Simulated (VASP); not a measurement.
# SiC3 (P-4m2) in VASP: dielectric tensor with r2SCAN

Aim: the dielectric tensor of SiC3 with r2SCAN.

Everything below comes from runs of VASP 6.6.1. Logs are shortened: lines on timing, memory, paths and dates and some standing lists are left out, and cuts for length are marked.

### 1 The cell of the first run

It takes space group P-4m2 (No. 115, tetragonal). The conventional cell has a = 2.796 Å, b = 2.796 Å, c = 4.090 Å, α = 90.00°, β = 90.00°, γ = 90.00°. Within 2.2 Å of C (site symmetry 2mm) lie 2 C at 1.65 Å and 2 Si at 1.82 Å. C (site symmetry -4m2) has 4 C at 1.65 Å within 2.2 Å. Within 2.4 Å of Si (site symmetry -4m2) lie 4 C at 1.82 Å.

### 2 Dielectric tensor, r2SCAN

Input file INCAR:

```
PREC = Accurate ; ENCUT = 520
EDIFF = 1E-8 ; ISMEAR = 0
SIGMA = 0.01 ; LREAL = F
LASPH = T ; NELM = 60
ALGO = Normal ; ISIF = 2
LWAVE = F ; LCHARG = F
METAGGA = R2SCAN ; LMIXTAU = T
LCALCEPS = T
```

Input file KPOINTS:

```
Automatic mesh
0
Gamma
  8 8 6
```

Input file POSCAR:

```
SiC3
1.0
    2.7964006865      0.0000000000      0.0000000000
    0.0000000000      2.7964006865      0.0000000000
    0.0000000000      0.0000000000      4.0900436056
C Si
3 1
Direct
    0.5000000000      0.0000000000      0.7862689763
    0.5000000000      0.5000000000      0.0000000000
    0.0000000000      0.5000000000      0.2137310237
    0.0000000000      0.0000000000      0.5000000000
```

Potentials or basis: VASP PAW PBE potentials, release 64 (C, Si).

Started as:

```sh
$ cat potpaw_PBE.64/C/POTCAR potpaw_PBE.64/Si/POTCAR > POTCAR
$ mpirun -np 1 vasp_std > vasp.out
```

OUTCAR:

```text
PREC = Accurate
   ENCUT = 520
   EDIFF = 1E-8
   ISMEAR = 0
   LREAL = F
   LASPH = T
   NELM = 60
   ISIF = 2
   METAGGA = R2SCAN

 ion  position               nearest neighbor table
   1  0.500  0.000  0.786-   2 1.65   2 1.65   4 1.82   4 1.82
   2  0.500  0.500  0.000-   1 1.65   3 1.65   1 1.65   3 1.65
   3  0.000  0.500  0.214-   2 1.65   2 1.65   4 1.82   4 1.82
   4  0.000  0.000  0.500-   1 1.82   3 1.82   3 1.82   1 1.82

  LATTYP: Found a simple tetragonal cell.
 ALAT       =     2.7964006865
 C/A-ratio  =     1.4626099991

  Lattice vectors:

 A1 = (   2.7964006865,   0.0000000000,   0.0000000000)
 A2 = (   0.0000000000,   2.7964006865,   0.0000000000)
 A3 = (   0.0000000000,   0.0000000000,   4.0900436056)

Analysis of symmetry for initial positions (statically):
=====================================================================
 Subroutine PRICEL returns:
 Original cell was already a primitive cell.

 Routine SETGRP: Setting up the symmetry group for a
 simple tetragonal supercell.

 Subroutine GETGRP returns: Found  8 space group operations
 (whereof  8 operations were pure point group operations)
 out of a pool of 16 trial point group operations.

The static configuration has the point symmetry D_2d.

Analysis of symmetry for dynamics (positions and initial velocities):
=====================================================================
 Subroutine PRICEL returns:
 Original cell was already a primitive cell.

 Routine SETGRP: Setting up the symmetry group for a
 simple tetragonal supercell.

 Subroutine GETGRP returns: Found  8 space group operations
 (whereof  8 operations were pure point group operations)
 out of a pool of 16 trial point group operations.

The dynamic configuration has the point symmetry D_2d.

 Subroutine INISYM returns: Found  8 space group operations
 (whereof  8 operations are pure point group operations),
 and found     1 'primitive' translations

----------------------------------------------------------------------------------------

                                     Primitive cell

  volume of cell :      31.9836

  direct lattice vectors                    reciprocal lattice vectors
     2.796400687  0.000000000  0.000000000     0.357602544  0.000000000  0.000000000
     0.000000000  2.796400687  0.000000000     0.000000000  0.357602544  0.000000000
     0.000000000  0.000000000  4.090043606     0.000000000  0.000000000  0.244496171

  length of vectors
     2.796400687  2.796400687  4.090043606     0.357602544  0.357602544  0.244496171

  position of ions in fractional coordinates (direct lattice)
     0.500000000  0.000000000  0.786268976
     0.500000000  0.500000000  0.000000000
     0.000000000  0.500000000  0.213731024
     0.000000000  0.000000000  0.500000000

  ion indices of the primitive-cell ions
   primitive index   ion index
                 1           1
                 2           2
                 3           3
                 4           4

----------------------------------------------------------------------------------------

 KPOINTS: Automatic mesh

Automatic generation of k-mesh.
 Grid dimensions read from file:
 generate k-points for:    8    8    6

 Generating k-lattice:

  Cartesian coordinates                     Fractional coordinates (reciprocal lattice)
     0.044700318  0.000000000  0.000000000     0.125000000  0.000000000  0.000000000
     0.000000000  0.044700318  0.000000000     0.000000000  0.125000000  0.000000000
     0.000000000  0.000000000  0.040749362     0.000000000  0.000000000  0.166666667

  Length of vectors
     0.044700318  0.044700318  0.040749362

  Shift w.r.t. Gamma in fractional coordinates (k-lattice)
     0.000000000  0.000000000  0.000000000

 Subroutine IBZKPT returns following result:
 ===========================================

 Found     60 irreducible k-points:
[... 48 lines left out ...]
   EDIFFG = 0.1E-06   stopping-criterion for IOM
   NSW    =      0    number of steps for IOM
   IBRION =     -1    ionic relax: 0-MD 1-quasi-New 2-CG
   NFREE  =      0    steps in history (QN), initial steepest desc. (CG)
   ISIF   =      2    stress and relaxation
   ISYM   =      2    0-nonsym 1-usesym 2-fastsym
   POTIM  = 0.5000    time-step for ionic-motion
   TEBEG  =    0.0;   TEEND  =   0.0 temperature during run
   PSTRESS=    0.0 pullay stress
   NELECT =      16.0000    total number of electrons
   NUPDOWN=      -1.0000    fix difference up-down
   EMIN   =  10.00;   EMAX   =-10.00  energy-range for DOS
   EFERMI =   0.00;   METHOD = LEGACY
   ISMEAR =     0;   SIGMA  =   0.01  broadening in eV -4-tet -1-fermi 0-gaus
   EFERMI_NEDOS =   21; number of points for ismear=-14 and -15
   IALGO  =     38    algorithm
   IMIX   =      4    mixing-type and parameters
     AMIX     =   0.40;   BMIX     =  1.00
     AMIX_MAG =   1.60;   BMIX_MAG =  1.00
  volume/ion in A,a.u.               =       8.00        53.96
  Fermi-wavevector in a.u.,A,eV,Ry     =   1.299589  2.455866 22.979297  1.688931
  Thomas-Fermi vector in A             =   2.430843
   LORBIT       =      0    0 simple, 1 ext, 2 COOP (PROOUT), +10 PAW based schemes
   METAGGA = R2SCAN    functional components
   LHFCALC =     F    Hartree Fock is set to
   AEXX    =    0.0000 exact exchange contribution
   IVDW    =     0    specifies the selected vdW correction
   LEPSILON=     F    determine dielectric tensor
   LRPA    =     F    only Hartree local field effects (RPA)
   LRPA       =     F
 non-spin polarized calculation
 Gauss-broadening in eV      SIGMA  =   0.01
  energy-cutoff  :      520.00
  volume of cell :       31.98
 maximum number of plane-waves:       888
 NGX is ok and might be reduce to    24
   NGX = 11   NGY = 11   NGZ = 15

 Total electronic dipole moment: p[elc]=(     0.01014     0.00000     0.00000 ) |e| Angst

 number of electron      16.0000000 magnetization

 Free energy of the ion-electron system (eV)
  ---------------------------------------------------
  ext. energy  EPLUGINS =         0.00000000
  ---------------------------------------------------
  free energy    TOTEN  =       -36.73091342 eV

  energy without entropy =      -36.73091342  energy(sigma->0) =      -36.73091342

 E-fermi :   9.4146     XC(G=0): -12.8342

 val. band max:        9.3505716542   @ k =   0.0000   0.0000   0.0000
 cond. band min:   10000.0000000000   @ k =   0.0000   0.0000   0.0000
 fundamental gap:   9990.6494283458
 Fermi energy:         9.4145578593

 k-point     1 :       0.0000    0.0000    0.0000
  band No.  band energies     occupation
      1     -10.3375      2.00000
      2      -3.4812      2.00000
      3      -1.9788      2.00000
      4       3.6787      2.00000
      5       3.6790      2.00000
      6       8.6838      2.00000
      7       9.3503      2.00000
      8       9.3506      2.00000
      9   10000.0000      0.00000
     10   10000.0000      0.00000
     11   10000.0000      0.00000
     12   10000.0000      0.00000
[... 331 lines left out ...]
 k-point    24 :       0.5000    0.1250    0.1667
  band No.  band energies     occupation
      1      -6.9039      2.00000
      2      -5.2971      2.00000
      3      -0.8424      2.00000
      4       0.7165      2.00000
      5       3.7263      2.00000
      6       4.4287      2.00000
      7       4.5697      2.00000
      8       7.3879      2.00000
      9   10000.0000      0.00000
     10   10000.0000      0.00000
     11   10000.0000      0.00000
     12   10000.0000      0.00000

 [... further k-points ...]

------------------------ aborting loop because EDIFF is reached ----------------------------------------

            Ionic dipole moment: p[ion]=(   -11.18560   -11.18560    -8.18009 ) |e| Angst

 Total electronic dipole moment: p[elc]=(     0.00000    -0.00000     0.01046 ) |e| Angst

 MACROSCOPIC STATIC DIELECTRIC TENSOR (including local field effects)
 ------------------------------------------------------
           6.736915    -0.000000     0.000000
          -0.000000     6.736915     0.000000
           0.000000     0.000000     6.915339
 ------------------------------------------------------

 PIEZOELECTRIC TENSOR (including local field effects) (e Angst)
          XX          YY          ZZ          XY          YZ          ZX
  --------------------------------------------------------------------------------
  x     0.00000     0.00000    -0.00000     0.00000     0.00000    -1.00699
  y     0.00000     0.00000     0.00000     0.00000     1.00698     0.00000
  z    -1.30921     1.30921     0.00000     0.00000     0.00000     0.00000

 PIEZOELECTRIC TENSOR (including local field effects) (C/m^2)
          XX          YY          ZZ          XY          YZ          ZX
  --------------------------------------------------------------------------------
  x     0.00000     0.00000    -0.00000     0.00000     0.00000    -0.50444
  y     0.00000     0.00000     0.00000     0.00000     0.50443     0.00000
  z    -0.65583     0.65583     0.00000     0.00000     0.00000     0.00000

 BORN EFFECTIVE CHARGES (including local field effects) (in |e|, cummulative output)
 ---------------------------------------------------------------------------------
 ion    1
    1    -1.91527     0.00000     0.00000
    2     0.00000    -1.49999     0.00000
    3     0.00000     0.00000    -1.61412
 ion    2
    1     0.96167     0.00000     0.00000
    2     0.00000     0.96167     0.00000
    3     0.00000     0.00000     0.66839
 ion    3
    1    -1.49999     0.00000     0.00000
    2     0.00000    -1.91527     0.00000
    3     0.00000     0.00000    -1.61412
 ion    4
    1     2.45360     0.00000     0.00000
    2     0.00000     2.45360     0.00000
    3     0.00000     0.00000     2.55985

  FORCE on cell =-STRESS in cart. coord.  units (eV):
  Direction    XX          YY          ZZ          XY          YZ          ZX
  --------------------------------------------------------------------------------------
  -------------------------------------------------------------------------------------
  Total        0.0221843      0.0221843     -0.0306862      0.0000000      0.0000000      0.0000000
  in kB        1.1112960      1.1112960     -1.5371871      0.0000000      0.0000000      0.0000000
  external PRESSURE =       0.2284683 kB  Pullay stress =       0.0000000 kB

 VOLUME and BASIS-vectors are now :
 -----------------------------------------------------------------------------
  energy-cutoff  :      520.00
  volume of cell :       31.98
      direct lattice vectors                 reciprocal lattice vectors
     2.796400687  0.000000000  0.000000000     0.357602544  0.000000000  0.000000000
     0.000000000  2.796400687  0.000000000     0.000000000  0.357602544  0.000000000
     0.000000000  0.000000000  4.090043606     0.000000000  0.000000000  0.244496171

 POSITION                                       TOTAL-FORCE (eV/Angst)
 -----------------------------------------------------------------------------------
      1.39820      0.00000      3.21587         0.000000      0.000000     -0.046677
      1.39820      1.39820      0.00000         0.000000     -0.000000      0.000000
      0.00000      1.39820      0.87417         0.000000      0.000000      0.046677
      0.00000      0.00000      2.04502         0.000000      0.000000      0.000000
 -----------------------------------------------------------------------------------
    total drift:                                0.000000     -0.000000      0.000000

  FREE ENERGIE OF THE ION-ELECTRON SYSTEM (eV)
  ---------------------------------------------------
  free  energy   TOTEN  =       -36.7309134215 eV

  energy  without entropy=      -36.7309134215  energy(sigma->0) =      -36.73091342
```

Run time: 12 min. Hardware: 1 thread of Intel Xeon 6975P-C (Granite Rapids), shared host; peak memory 0.33 GiB.

What came out:

- Band gap on the k mesh: 1.78 eV (least direct gap 2.15 eV)
- Electronic dielectric tensor (diagonal): 6.74, 6.74, 6.92
- Born charges (mean of the diagonal): C -1.68, +0.86 (equal values listed once); Si +2.49 e

Levels at points of the mesh, in eV from the valence-band top:
| k point | band 5 | band 6 | band 7 | band 8 | band 9 | band 10 | band 11 | band 12 |
| --- | --- | --- | --- | --- | --- | --- | --- | --- |
| (0.00, 0.00, 0.00) | -5.67 | -0.67 | 0.00 | 0.00 | 2.15 | 3.11 | 5.47 | 5.98 |
| (0.50, 0.00, 0.00) | -6.71 | -6.45 | -4.12 | -0.94 | 5.05 | 6.33 | 6.64 | 8.07 |
| (0.50, 0.50, 0.00) | -6.36 | -5.55 | -5.55 | -4.12 | 1.97 | 1.97 | 2.22 | 5.65 |
| (0.00, 0.00, 0.50) | -5.18 | -4.20 | -1.53 | -1.53 | 2.94 | 3.28 | 6.53 | 8.44 |
| (0.50, 0.00, 0.50) | -3.99 | -2.80 | -2.38 | -0.82 | 3.26 | 6.01 | 6.60 | 6.61 |
| (0.50, 0.50, 0.50) | -7.42 | -6.96 | -6.96 | -6.60 | 5.98 | 5.98 | 6.59 | 9.33 |

Electronic dielectric tensor:
```
6.74 0.00 0.00
0.00 6.74 0.00
0.00 0.00 6.92
```

Born effective charge tensors (e):
atom 1, C
```
-1.92  0.00  0.00
 0.00 -1.50  0.00
 0.00  0.00 -1.61
```
atom 2, C
```
0.96 0.00 0.00
0.00 0.96 0.00
0.00 0.00 0.67
```
atom 3, C
```
-1.50  0.00  0.00
 0.00 -1.92  0.00
 0.00  0.00 -1.61
```
atom 4, Si
```
2.45 0.00 0.00
0.00 2.45 0.00
0.00 0.00 2.56
```

Dipole moments of the cell (e·Å, modulo the quantum; the electronic one includes what the last applied field induces): ionic -11.186, -11.186, -8.180; electronic 0.000, 0.000, 0.010

Caveat: the PAW data sets were made with another functional, which shifts forces and pressure a little. A k mesh can miss the band edges.

Where the log of VASP gives a gap of about 10000 eV, its empty bands hold a placeholder energy. The results here don't use that gap.

A closer look at the VASP input:

There is a warning in the output of the VASP run above:

```
One or more components of EFIELD_PEAD are too large for comfort. In
all probability, you are too near to the onset of Zener tunneling.
Possible SOLUTIONS:
) Choose a smaller electric field.
) Use a less dense grid of k-points.
```

The finite field is too strong for this gap and k mesh. Near the onset of Zener tunnelling the polarised state is no longer stable, and the response needn't be linear. A weaker field also needs a tight EDIFF, as the signal shrinks with it.

The run was repeated with this line in the INCAR, all else as before:

```
EFIELD_PEAD = 0.002 0.002 0.002
```

The warning no longer appears.

|  | first run | second run |
| --- | --- | --- |
| electronic dielectric constant, mean of the diagonal | 6.80 | 6.78 |
| largest Born charge in size, mean of the diagonal (e) | 2.49 | 2.50 |

Here the values hardly move, which could only be known by checking.

Both runs used VASP 6.6.1, the later one in a build with local bug fixes. The second took 11 min on one core of an Intel Xeon 6975P-C, on a shared host.
